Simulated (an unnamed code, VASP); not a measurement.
## Si3Sb in VASP and in the unnamed code

Contents of POSCAR:

```
Si3Sb
1.0
    4.1387528297      0.0000000000      0.0000000000
    0.0000000000      4.1387528297      0.0000000000
    0.0000000000      0.0000000000      4.1387528297
Si Sb
3 1
Direct
    0.0000000000      0.5000000000      0.5000000000
    0.5000000000      0.0000000000      0.5000000000
    0.5000000000      0.5000000000      0.0000000000
    0.0000000000      0.0000000000      0.0000000000
```

File INCAR.step1:

```
PREC     = Accurate       # precision mode
ENCUT    = 600            # plane-wave cutoff, eV
ISMEAR   = 0              # smearing method
SIGMA    = 0.1            # smearing width, eV
LREAL    = False          # projectors in reciprocal space
LASPH    = True           # aspherical terms in the spheres
NELM     = 80             # most SCF steps
GGA      = PE             # functional
ALGO     = Normal         # electronic algorithm
EDIFF    = 1E-4           # SCF threshold, eV
LWAVE    = True           # write WAVECAR
LCHARG   = False          # write CHGCAR
```

The input INCAR.step2:

```
PREC     = Accurate       # precision mode
ENCUT    = 600            # plane-wave cutoff, eV
EDIFF    = 1E-6           # SCF threshold, eV
ISMEAR   = 0              # smearing method
SIGMA    = 0.1            # smearing width, eV
LREAL    = False          # projectors in reciprocal space
LASPH    = True           # aspherical terms in the spheres
NELM     = 80             # most SCF steps
ALGO     = Normal         # electronic algorithm
ISIF     = 3              # what is computed and relaxed
LWAVE    = False          # write WAVECAR
LCHARG   = False          # write CHGCAR
METAGGA  = R2SCAN         # meta-GGA
LMIXTAU  = True         
IBRION   = 2              # ionic algorithm
NSW      = 90             # ionic steps
EDIFFG   = -0.04          # ionic threshold
ISTART   = 1
```

File KPOINTS:

```
regular mesh
0
Gamma
  4 4 4
```

Input for the unnamed code:

```yaml
crystal:
  lattice:
    - [4.1387528297, 0.0, 0.0]
    - [0.0, 4.1387528297, 0.0]
    - [0.0, 0.0, 4.1387528297]
  atoms:
    - { symbol: Si, position: [0.0, 0.5, 0.5] }
    - { symbol: Si, position: [0.5, 0.0, 0.5] }
    - { symbol: Si, position: [0.5, 0.5, 0.0] }
    - { symbol: Sb, position: [0.0, 0.0, 0.0] }
basis:
  ecutwfc: 500
kpoints:
  mp_grid: { grid: [4, 4, 4] }
hamiltonian:
  xc: r2scan
scf:
  occupations: { method: gaussian, width: 0.1 }
  lower_state_search: "off"
output:
  forces: true
  stress: true
  eigenvalues: true
relax:
  adjacent_minimum: "off"
  f_tol: 0.04
  max_steps: 70
  cell: { stress_tol: 0.4 }
```

Alike in both runs: task relaxation of cell and atoms; functional r2SCAN; k mesh 4 × 4 × 4; occupations gaussian, width 0.1 eV; no spin polarisation.

|  | VASP | unnamed code |
| --- | --- | --- |
| version | VASP 6.6.1 | unnamed code |
| potentials or method | VASP PAW PBE potentials, release 64 (Si, Sb), cutoff 600 eV | scalar-relativistic, plane waves, PAW |
| valence electrons in the cell | 17 | 27 |

```csv
,VASP,unnamed code,unnamed code less VASP
"gap on the k mesh at the Fermi level, each at its own relaxed structure (eV)",none,none,-
relaxed volume (Å³/atom),18.64,18.69,+0.046
relaxed length of the cell vector where the two differ most in proportion (Å),4.209,4.213,+0.0034
```

VASP's potentials were made for PBE, not for r2SCAN. A gap of «none» marks a metal or a gap that the smearing closes. VASP's potentials hold 17 valence electrons a cell and the unnamed code's 27, so a difference there can come from the potentials and not from the codes.

The k mesh is coarse, so the values compare programs but aren't converged. Spin-orbit coupling is off throughout. Noted on VASP's run: too few bands were computed for a metal, which may touch its energy and stress.

Time and hardware:

|  | VASP | unnamed code |
| --- | --- | --- |
| wall time | not given | 11 s |
| run on | 1 core | 1 thread |
| processor | Intel Xeon 8259CL | Arm Neoverse V2 |
| launch command | `mpirun -np 1 vasp_std > vasp.out` | `dft run input.yaml --threads 1 --pin off --max-ram 2560MiB --backend cpu --events-out ev --progress --plain --runs-dir out` |

Each run was timed once on a host shared with other jobs, which can slow it. The unnamed code's time covers its whole relaxation, of 4 steps. The unnamed code was a development build. These times show the scale of the cost.

Checking the settings:

There is a warning in the output of the VASP run above:

```
Your highest band is occupied at some k-points! Unless you are
performing a calculation for an insulator or semiconductor, without
unoccupied bands, you have included TOO FEW BANDS!! Please increase
the parameter NBANDS in file INCAR to ensure that the highest band
is unoccupied at all k-points. It is always recommended to include
a few unoccupied bands to accelerate the convergence of
molecular-dynamics runs (even for insulators or semiconductors),
since the presence of unoccupied bands improves wavefunction
prediction and helps to suppress 'band-crossings'.
```

With 12 bands the highest one wasn't always empty. A run without an empty band can't tell whether further states should be occupied, and if they should, its results are off.

So the calculation was run again with this line in the INCAR, all else as before:

```
NBANDS = 18
```

The warning no longer appears.

|  | first run | second run |
| --- | --- | --- |
| relaxed volume per atom (Å³) | 18.64 | 18.64 |
| relaxed length of the first cell vector (Å) | 4.209 | 4.209 |

Here the values hardly move, which could only be known by checking.

Both runs used VASP 6.6.1, the later one in a build with local bug fixes.
